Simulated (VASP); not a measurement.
Crystal: Si3Cl.

```
CELL_PARAMETERS angstrom
0.00000 3.42876 3.42876
3.42876 0.00000 3.42876
3.42876 3.42876 0.00000
ATOMIC_POSITIONS crystal
Si 0.50000 0.50000 0.50000
Si 0.25000 0.25000 0.25000
Si 0.75000 0.75000 0.75000
Cl 0.00000 0.00000 0.00000
```

```yaml
Program: VASP 6.6.1
Task: relaxation of cell and atoms
Functional: PBE
Potentials_or_basis: VASP PAW PBE potentials, release 64 (Si, Cl)
Cutoff: 500 eV
k_mesh: 4 × 4 × 4
Occupations: gaussian, width 0.1 eV
Spin: no spin polarisation
```

At the start: pressure -9.4 GPa; volume 20.15 Å³/atom.

Where does the relaxation end?

Over 4 steps the energy falls by 157.4 meV/atom and the volume is 16.01 Å³/atom (-20.6 %); space group Fm-3m (No. 225, to 0.1 Å) before and after.

Step by step:
```csv
step,energy change (eV),largest force (eV/Å),pressure (GPa),volume (Å³)
1,0.0000,0.0000,-9.40,80.62
2,-0.5889,0.0000,-3.53,67.60
3,-0.6291,0.0000,-0.44,64.46
4,-0.6296,0.0000,0.03,64.05
```

Final structure:
```cif
data_structure
_symmetry_space_group_name_H-M 'P 1'
_symmetry_Int_Tables_number 1
_cell_length_a 4.4910
_cell_length_b 4.4910
_cell_length_c 4.4910
_cell_angle_alpha 60.000
_cell_angle_beta 60.000
_cell_angle_gamma 60.000
_cell_volume 64.05
loop_
_atom_site_label
_atom_site_type_symbol
_atom_site_fract_x
_atom_site_fract_y
_atom_site_fract_z
_atom_site_occupancy
Si1 Si 0.50000 0.50000 0.50000 1
Si2 Si 0.25000 0.25000 0.25000 1
Si3 Si 0.75000 0.75000 0.75000 1
Cl1 Cl 0.00000 0.00000 0.00000 1
```

Caveat: the k points lie up to 0.43 Å⁻¹ apart in the final cell; the volume moved by over 15 % at a fixed basis, so the end points are rough; the highest band isn't always empty, so the run may have too few bands.

Run time: the PBE cell relaxation behind this (4 atoms in its input) needed 62 s (wall time) on one MPI rank of Intel Xeon 8259CL. The command was `mpirun -np 1 vasp_std > vasp.out`. The host was shared with other jobs.

Refining the calculation:

The output of the VASP run above holds a warning:

```
Your highest band is occupied at some k-points! Unless you are
performing a calculation for an insulator or semiconductor, without
unoccupied bands, you have included TOO FEW BANDS!! Please increase
the parameter NBANDS in file INCAR to ensure that the highest band
is unoccupied at all k-points. It is always recommended to include
a few unoccupied bands to accelerate the convergence of
molecular-dynamics runs (even for insulators or semiconductors),
since the presence of unoccupied bands improves wavefunction
prediction and helps to suppress 'band-crossings'.
```

With 13 bands the highest one wasn't always empty. A run without an empty band can't tell whether further states should be occupied, and if they should, its results are off.

The run was repeated with this line in the INCAR, and nothing else changed:

```
NBANDS = 19
```

The warning no longer appears.

|  | first run | second run |
| --- | --- | --- |
| relaxed volume per atom (Å³) | 16.01 | 16.01 |
| relaxed length of the first cell vector (Å) | 4.491 | 4.491 |

Here the values hardly move, which could only be known by checking.

Both runs used VASP 6.6.1, the later one in a build with local bug fixes. The second took 29 s on one core of an Intel Xeon 6975P-C, on a shared host.
